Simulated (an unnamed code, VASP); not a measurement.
# Cross-check of SnPHO3 between VASP and the unnamed code, part 2 of 2

One calculation is typed for both programs; each brings its own data sets. How far apart do they land? The cell is taken from a series of runs on this material, whose earlier steps may have relaxed, scaled, displaced or heated it; both programs get it as it stands.

VASP 6.6.1 and the unnamed code.

So far: Set-up; the unnamed code: G0W0 gap, PBE0 form with 40 % exact exchange.

### Step 3. VASP: G0W0 gap, PBE0 form with 40 % exact exchange

Level of this step: G0W0 on PBE0; plane waves and PAW (Sn_d_GW, H_GW, P_GW, O_GW) (VASP).

The same cell, functional and mesh now go to VASP, with its own data sets.

Lines of VASP's logs that name or quote its potential files are left out.

The run reads the wave functions of an earlier VASP run, which isn't shown here.

Contents of INCAR:

```
SYSTEM = SnPHO3
PREC = Accurate
ENCUT = 440
ISMEAR = 0
SIGMA = 0.01
LREAL = .FALSE.
LHFCALC = .TRUE.
AEXX = 0.25
GGA = PE
LASPH = .TRUE.
NBANDS = 776
PRECFOCK = Fast
ALGO = EVGW0
NELMGW = 1
ENCUTGW = 150
NOMEGA = 64
NBANDSGW = 48
LWAVE = .FALSE.
LCHARG = .FALSE.
```

Contents of POSCAR:

```
SnPHO3
1.0
    3.5378500000     -6.1734000000      0.0000000000
    3.5378500000      6.1734000000      0.0000000000
   -2.4064519505      0.0000000000      4.0161146174
Sn H P O
2 2 2 6
Direct
    0.0346348397      0.7576168482      0.9413116492
    0.7576168482      0.0346348397      0.4413116492
    0.4125363365      0.3019608886      0.8969282820
    0.3019608886      0.4125363365      0.3969282820
    0.6386177545      0.3656956079      0.1089343280
    0.3656956079      0.6386177545      0.6089343280
    0.7626875130      0.6070401173      0.4190579079
    0.6070401173      0.7626875130      0.9190579079
    0.5656347291      0.1431609431      0.1739910490
    0.1431609431      0.5656347291      0.6739910490
    0.7922713772      0.3988630448      0.9166467840
    0.3988630448      0.7922713772      0.4166467840
```

Contents of KPOINTS:

```
Automatic mesh
0
Gamma
2 2 4
0 0 0
```

PAW data sets: Sn_d_GW, H_GW, P_GW and O_GW (PBE family, release 64).

Run with:

```
> mpirun -np 8 vasp_std
```

Numbers of over 12 decimals in the logs are rounded to 6 here.

Output:

```text
[banner, memory and clock lines left out]
running    8 mpi-ranks, on    1 nodes
 distrk:  each k-point on    8 cores,    1 groups
 distr:  one band on    1 cores,    8 groups

 POSCAR found type information on POSCAR SnH P O
 POSCAR found :  4 types and      12 ions
|                                                                             |
|           W    W    AA    RRRRR   N    N  II  N    N   GGGG   !!!           |
|           W    W   A  A   R    R  NN   N  II  NN   N  G    G  !!!           |
|           W    W  A    A  R    R  N N  N  II  N N  N  G       !!!           |
|           W WW W  AAAAAA  RRRRR   N  N N  II  N  N N  G  GGG   !            |
|           WW  WW  A    A  R   R   N   NN  II  N   NN  G    G                |
|           W    W  A    A  R    R  N    N  II  N    N   GGGG   !!!           |
|                                                                             |
|     For optimal performance we recommend to set                             |
|       NCORE = 2 up to number-of-cores-per-socket                            |
|     NCORE specifies how many cores store one orbital (NPAR=cpu/NCORE).      |
|     This setting can greatly improve the performance of VASP for DFT.       |
|     The default, NCORE=1 might be grossly inefficient on modern             |
|     multi-core architectures or massively parallel machines. Do your [...]  |
|     Unfortunately you need to use the default for GW and RPA                |
|     calculations (for HF NCORE is supported but not extensively tested      |
|     yet).                                                                   |
|                                                                             |

|                                                                             |
|           W    W    AA    RRRRR   N    N  II  N    N   GGGG   !!!           |
|           W    W   A  A   R    R  NN   N  II  NN   N  G    G  !!!           |
|           W    W  A    A  R    R  N N  N  II  N N  N  G       !!!           |
|           W WW W  AAAAAA  RRRRR   N  N N  II  N  N N  G  GGG   !            |
|           WW  WW  A    A  R   R   N   NN  II  N   NN  G    G                |
|           W    W  A    A  R    R  N    N  II  N    N   GGGG   !!!           |
|                                                                             |
|     The default for ENCUTGWSOFT is different in this version of VASP.       |
|     please manually set ENCUTGWSOFT =150 in the INCAR file.                 |
|                                                                             |

 LDA part: xc-table for (Slater+PW92), standard interpolation
 found WAVECAR, reading the header
 POSCAR, INCAR and KPOINTS ok, starting setup
 FFT: planning ... GRIDC
 FFT: planning ... GRID_SOFT
 FFT: planning ... GRID
 reading WAVECAR
 the WAVECAR file was read successfully
 initial charge from wavefunction

 The Fermi energy was updated, please check that it is located mid-gap
 values below the HOMO (VB) or above the LUMO (CB) will cause erroneous energies
 E-fermi :   3.4282

 calculate exact exchange contribution
 the WAVEDER file was read successfully
energies w=
    0.000    0.000    0.986    0.000    1.969    0.000    2.948    0.000
    3.921    0.000    4.887    0.000    5.843    0.000    6.789    0.000
    7.723    0.000    8.646    0.000    9.556    0.000   10.455    0.000
   11.341    0.000   12.215    0.000   13.079    0.000   13.932    0.000
   14.776    0.000   15.613    0.000   16.442    0.000   17.266    0.000
   18.086    0.000   18.904    0.000   19.721    0.000   20.539    0.000
   21.359    0.000   22.184    0.000   23.016    0.000   23.856    0.000
   24.707    0.000   25.572    0.000   26.453    0.000   27.353    0.000
   28.275    0.000   29.222    0.000   30.199    0.000   31.209    0.000
   32.256    0.000   33.347    0.000   34.487    0.000   35.682    0.000
   36.941    0.000   38.270    0.000   39.682    0.000   41.187    0.000
   42.799    0.000   44.533    0.000   46.409    0.000   48.450    0.000
   50.683    0.000   53.142    0.000   55.867    0.000   58.910    0.000
   62.334    0.000   66.223    0.000   70.682    0.000   75.852    0.000
   81.921    0.000   89.151    0.000   97.909    0.000  108.737    0.000
  122.459    0.000  140.401    0.000  164.832    0.000  200.000    0.000
 responsefunction array rank=     744
 LDA part: xc-table for (Slater+PW92), standard interpolation

 allocating   8 responsefunctions rank=   744
 shmem allocating  64 responsefunctions rank=   744
 response function shared by NCSHMEM nodes    1
 Doing            8  frequencies on each core in blocks of           64
NQ=   1    0.0000    0.0000    0.0000,
|.........|.........|.........|.........|.........|.........|.........|.........
 performed       1567000 updates of chi_q(r,r)
 total number of BLAS operations       6629.33 Gflops
NQ=   2    0.5000    0.0000    0.0000,
|.........|.........|.........|.........|.........|.........|.........|.........
 performed       3358000 updates of chi_q(r,r)
 total number of BLAS operations      14224.46 Gflops
NQ=   3    0.5000    0.5000    0.0000,
|.........|.........|.........|.........|.........|.........|.........|.........
 performed       4925000 updates of chi_q(r,r)
 total number of BLAS operations      21018.94 Gflops
NQ=   4    0.0000    0.0000    0.2500,
|.........|.........|.........|.........|.........|.........|.........|.........
 performed       6716000 updates of chi_q(r,r)
 total number of BLAS operations      28614.08 Gflops
NQ=   5    0.5000    0.0000    0.2500,
|.........|.........|.........|.........|.........|.........|.........|.........
 performed       8805000 updates of chi_q(r,r)
 total number of BLAS operations      37693.02 Gflops
NQ=   6    0.5000    0.5000    0.2500,
|.........|.........|.........|.........|.........|.........|.........|.........
 performed      10596000 updates of chi_q(r,r)
 total number of BLAS operations      45434.92 Gflops
NQ=   7    0.0000    0.0000    0.5000,
|.........|.........|.........|.........|.........|.........|.........|.........
 performed      12163000 updates of chi_q(r,r)
 total number of BLAS operations      52266.37 Gflops
NQ=   8    0.5000    0.0000    0.5000,
|.........|.........|.........|.........|.........|.........|.........|.........
 performed      13954000 updates of chi_q(r,r)
 total number of BLAS operations      59903.30 Gflops
NQ=   9    0.5000    0.5000    0.5000,
|.........|.........|.........|.........|.........|.........|.........|.........
 performed      15521000 updates of chi_q(r,r)
 total number of BLAS operations      66809.01 Gflops
 resolving degeneracies of screened two electron integrals

 calculate QP shifts <psi_nk| G(iteration)W_0 |psi_nk>: iteration 1
 entering main loop
```

From OUTCAR (step 3):

```text
ion  position               nearest neighbor table
   1  0.035  0.758  0.941-  10 2.17  11 2.19   7 2.24
   2  0.758  0.035  0.441-   9 2.17  12 2.19   8 2.24
   3  0.413  0.302  0.897-   5 1.41
   4  0.302  0.413  0.397-   6 1.41
   5  0.639  0.366  0.109-   3 1.41   9 1.54   7 1.54  11 1.55
   6  0.366  0.639  0.609-   4 1.41  10 1.54   8 1.54  12 1.55
   7  0.763  0.607  0.419-   5 1.54   1 2.24
   8  0.607  0.763  0.919-   6 1.54   2 2.24
   9  0.566  0.143  0.174-   5 1.54   2 2.17
  10  0.143  0.566  0.674-   6 1.54   1 2.17
  11  0.792  0.399  0.917-   5 1.55   1 2.19
  12  0.399  0.792  0.417-   6 1.55   2 2.19

  LATTYP: Found a base centered monoclinic cell.
 ALAT       =     7.0757000000
 B/A-ratio  =     1.7449580960
 C/A-ratio  =     0.6616871829
 COS(beta)  =    -0.5139904634

 Subroutine GETGRP returns: Found  2 space group operations
 (whereof  1 operations were pure point group operations)

The static configuration has the point symmetry C_1 .
 The point group associated with its full space group is C_1h.

 Found      9 irreducible k-points:

   k-points           NKPTS =      9   k-points in BZ     NKDIM =     16   number of bands    NBANDS=    776

   dimension x,y,z NGX =    50 NGY =   50 NGZ =   32
   dimension x,y,z NGXF=   100 NGYF=  100 NGZF=   64

   ENCUT  =  440.0 eV  32.34 Ry    5.69 a.u.  12.17 12.17  8.01*2*pi/ulx,y,z

   NELECT =      76.0000    total number of electrons

  energy-cutoff  :      440.00
  volume of cell :      175.43
      direct lattice vectors                 reciprocal lattice vectors
     3.537850000 -6.173400000  0.000000000     0.141328773 -0.080992646  0.084684063
     3.537850000  6.173400000  0.000000000     0.141328773  0.080992646  0.084684063
    -2.406451951  0.000000000  4.016114617     0.000000000  0.000000000  0.248996878

 k-points in reciprocal lattice and weights: Automatic mesh
   0.00000000  0.00000000  0.00000000       0.062
   0.50000000  0.00000000  0.00000000       0.125
   0.50000000  0.50000000  0.00000000       0.062
   0.00000000  0.00000000  0.25000000       0.125
   0.50000000  0.00000000  0.25000000       0.250
   0.50000000  0.50000000  0.25000000       0.125
   0.00000000  0.00000000  0.50000000       0.062
   0.50000000  0.00000000  0.50000000       0.125
   0.50000000  0.50000000  0.50000000       0.062

 E-fermi :   3.4282

 QP shifts <psi_nk| G(iteration)W_0 |psi_nk>: iteration 1
 for sc-GW calculations column KS-energies equals QP-energies in previous step
 and V_xc(KS)=  KS-energies - (<T + V_ion + V_H > + <T+V_H+V_ion>^1  + <V_x>^1)
 k-point   1 :       0.0000    0.0000    0.0000
  band No.  KS-energies  QP-energies   sigma(KS)   V_xc(KS)     V^pw_x(r,r')   Z            occupation Imag(sigma)
    ...
     35      -1.5212      -1.8372     -19.9553     -19.5616     -23.2529       0.8026       2.0000       0.0990
     36      -1.5161      -1.6646     -20.7454     -20.5576     -24.6149       0.7913       2.0000       0.1119
     37      -0.2802      -0.7911     -17.1870     -16.5658     -19.0935       0.8224       2.0000       0.0691
     38       0.7794       0.2819     -16.4227     -15.8241     -17.6656       0.8312       2.0000       0.0502
     39       6.3151       6.6339      -8.7852      -9.1600      -5.5744       0.8507       0.0000      -0.0931
     40       7.6504       8.1135     -10.3137     -10.8657      -7.0359       0.8389       0.0000      -0.1024
     41       7.7055       8.0292      -8.3311      -8.7138      -4.9034       0.8461       0.0000      -0.1050
     42       7.9417       8.3662      -9.7672     -10.2733      -6.3838       0.8389       0.0000      -0.1063
    ...

 k-point   2 :       0.5000    0.0000    0.0000
  band No.  KS-energies  QP-energies   sigma(KS)   V_xc(KS)     V^pw_x(r,r')   Z            occupation Imag(sigma)
    ...
     35      -1.6251      -1.9029     -20.1749     -19.8267     -23.7011       0.7981       2.0000       0.1052
     36      -1.4950      -1.6375     -20.8780     -20.6980     -24.7331       0.7921       2.0000       0.1110
     37      -0.2735      -0.7581     -16.3485     -15.7604     -18.1231       0.8241       2.0000       0.0668
     38       0.4825      -0.0338     -16.4067     -15.7848     -17.7625       0.8303       2.0000       0.0538
     39       6.9192       7.2961      -9.5260      -9.9718      -6.2109       0.8455       0.0000      -0.0973
     40       7.1593       7.4996      -9.3227      -9.7251      -5.9932       0.8458       0.0000      -0.0993
     41       7.5902       7.9961      -9.3771      -9.8594      -6.0231       0.8416       0.0000      -0.1047
     42       8.2256       8.6216      -9.2952      -9.7652      -5.7909       0.8424       0.0000      -0.1082
    ...

 k-point   3 :       0.5000    0.5000    0.0000
  band No.  KS-energies  QP-energies   sigma(KS)   V_xc(KS)     V^pw_x(r,r')   Z            occupation Imag(sigma)
    ...
     35      -1.5442      -1.6783     -20.8788     -20.7093     -24.7870       0.7906       2.0000       0.1130
     36      -1.5141      -1.7168     -20.5809     -20.3265     -24.1851       0.7968       2.0000       0.1047
     37      -0.0435      -0.5617     -15.9944     -15.3688     -17.5211       0.8283       2.0000       0.0608
     38      -0.0255      -0.6415     -15.9138     -15.1728     -17.2414       0.8314       2.0000       0.0575
     39       6.7067       7.0409      -8.5366      -8.9307      -5.2589       0.8480       0.0000      -0.0968
     40       7.0604       7.4403      -9.6580     -10.1067      -6.4384       0.8465       0.0000      -0.0954
     41       7.6312       8.0426     -10.0623     -10.5514      -6.6940       0.8411       0.0000      -0.1031
     42       7.8419       8.2600      -9.8465     -10.3425      -6.4435       0.8428       0.0000      -0.1021
    ...

 k-point   4 :       0.0000    0.0000    0.2500
  band No.  KS-energies  QP-energies   sigma(KS)   V_xc(KS)     V^pw_x(r,r')   Z            occupation Imag(sigma)
    ...
     35      -1.5933      -1.8663     -20.0643     -19.7224     -23.5272       0.7985       2.0000       0.1041
     36      -1.2183      -1.3478     -20.8773     -20.7142     -24.6829       0.7938       2.0000       0.1079
     37      -0.4326      -0.9645     -16.5183     -15.8721     -18.2862       0.8231       2.0000       0.0684
     38       0.4509      -0.0619     -16.3340     -15.7157     -17.6640       0.8295       2.0000       0.0539
     39       6.3166       6.6440      -9.0354      -9.4214      -5.8203       0.8481       0.0000      -0.0941
     40       6.9556       7.2630      -8.7518      -9.1159      -5.6178       0.8442       0.0000      -0.0984
     41       7.7105       8.1368      -9.6275     -10.1337      -6.2543       0.8421       0.0000      -0.1031
     42       8.3305       8.7922      -9.9955     -10.5444      -6.6263       0.8409       0.0000      -0.1042
    ...

[... 4 further parts left out ...]
```

The k-mesh is coarse for unscreened exact exchange, which converges slowly with it.

### Step 4. Comparison

Known differences besides the potentials themselves: exact exchange at q = 0 is treated differently, which shows on coarse meshes; VASP keeps PBE cores, the unnamed code makes them for the functional; fixed occupations in the unnamed code, narrow Gaussian smearing in VASP; the cutoff is 420 eV in the unnamed code and 440 eV in VASP; the unnamed code integrates over frequency by contour deformation, VASP on a grid of NOMEGA points; the unnamed code's G0W0 levels solve the quasiparticle equation, VASP's are linearised. Total energies have different zeros and are not compared.

The two programs side by side:

```csv
quantity,unnamed code,VASP,difference
G0W0 gap on the mesh (eV),6.40,6.07,+0.32
Kohn-Sham gap under it (eV),6.29,5.30,+0.99
```

### Step 5. Results

```yaml
difference_in_g0w0_gap_on_the_mesh_g0w0_gap_pbe0_form_with_40_exact_exchange: 0.32 eV
```

In words: The difference in G0W0 gap on the mesh is 0.32 eV (G0W0 gap, PBE0 form with 40 % exact exchange). What causes the difference of the G0W0 gap, PBE0 form with 40 % exact exchange pair stays open here. How closely two codes agree says nothing of how well the functional describes the real material.

### Correction: the share of exact exchange, and the frequency grid

The two programs did not start from the same functional. The comparison was meant to have 40 % exact exchange, as the headings say and as the unnamed code was given, but the INCAR of VASP's run of step 3 has AEXX = 0.25. That is a valid input, so VASP had no reason to object, and the first comparison says nothing about the programs. The ground state, the empty bands and the GW step all have to be run again with the right share.

The frequency grid is coarse too. With NOMEGA = 64 and the range left to VASP, the grid reaches 200 eV, and near 10 eV its points lie 0.90 eV apart. A coarse grid also brings a wide broadening, because the default CSHIFT goes as OMEGAMAX/NOMEGA, and that shifts the quasiparticle levels.

The cure is more frequencies, with the end of the grid's dense part (OMEGAMAX) set by hand. CSHIFT is fixed as well, or the broadening would change with every grid. After a fresh ground state and empty bands, the GW step runs with these changes:

```diff
-AEXX = 0.25
+AEXX = 0.4
-NOMEGA = 64
+NOMEGA = 384
+MAXMEM = 1400
+OMEGAMAX = 30
+CSHIFT = 0.2
```

MAXMEM only caps each rank's memory. Started by `mpirun -np 8 vasp_std`, it gives these band edges in OUTCAR:

```text
 k-point   1 :       0.0000    0.0000    0.0000
  band No.  KS-energies  QP-energies   sigma(KS)   V_xc(KS)     V^pw_x(r,r')   Z            occupation Imag(sigma)
    ...
     38       0.1549       0.0530     -16.2653     -16.1457     -17.3439       0.8523       2.0000      -0.0132
    ...
 k-point   7 :       0.0000    0.0000    0.5000
  band No.  KS-energies  QP-energies   sigma(KS)   V_xc(KS)     V^pw_x(r,r')   Z            occupation Imag(sigma)
    ...
     39       6.4871       6.5207      -8.3619      -8.4004      -5.4284       0.8711       0.0000      -0.0354
```

All runs of the test:

| run | NOMEGA | OMEGAMAX (eV) | CSHIFT (eV) | spacing near 10 eV (eV) | gap (eV) |
| --- | --- | --- | --- | --- | --- |
| first run | 64 | default | default | 0.90 | 6.074 |
| with AEXX mended | 64 | default | default | 0.90 | 6.479 |
| test | 192 | 30 | 0.4 | 0.30 | 6.474 |
| test | 192 | 30 | 0.2 | 0.30 | 6.471 |
| rerun | 384 | 30 | 0.2 | 0.15 | 6.468 |

Doubling the grid from 192 to 384 points moves the gap by 3 meV. Halving the broadening from 0.4 to 0.2 eV moves it by 3 meV. That leaves about 0.02 eV of doubt from the frequency integration. The first run was on 8 MPI ranks of AMD EPYC 9R45 (Zen 5), shared host. The new runs used another build of VASP 6.6.1, on 8 MPI ranks of AMD EPYC (Zen 4) in a virtual machine, shared host.

The quasiparticle gap on this mesh is 6.47 eV, not 6.07 eV: the first set-up put it 0.39 eV (6 %) too low. The smallest direct gap goes from 6.35 to 6.76 eV. The reruns keep the bands, response cutoff and k mesh of the first, so they say nothing about convergence in those.

Beside the unnamed code, whose run is unchanged:

| quantity (eV) | unnamed code | VASP, first | VASP, rerun | difference, first | difference, rerun |
| --- | --- | --- | --- | --- | --- |
| G0W0 gap | 6.40 | 6.07 | 6.47 | +0.32 | -0.07 |
| starting gap | 6.29 | 5.30 | 6.33 | +0.99 | -0.04 |

The two programs' G0W0 gaps were 0.32 eV apart, and now are 0.07 eV apart. Most of the first difference came from VASP's set-up.

[Lines on the potential files, build, host, timing and source positions are cut from VASP's logs without a mark.]

[Logs are printed without paths, hosts, clocks, repeated set-up lines and the standing remarks that a program may print on its own settings, such as how far it seeks lower states.]

[Hosts, paths, dates, database ids (printed as entryN), source tags and the programs' standing remarks are cut or masked in the printed files.]

[VASP runs that did not converge can be left out without a line of their own.]
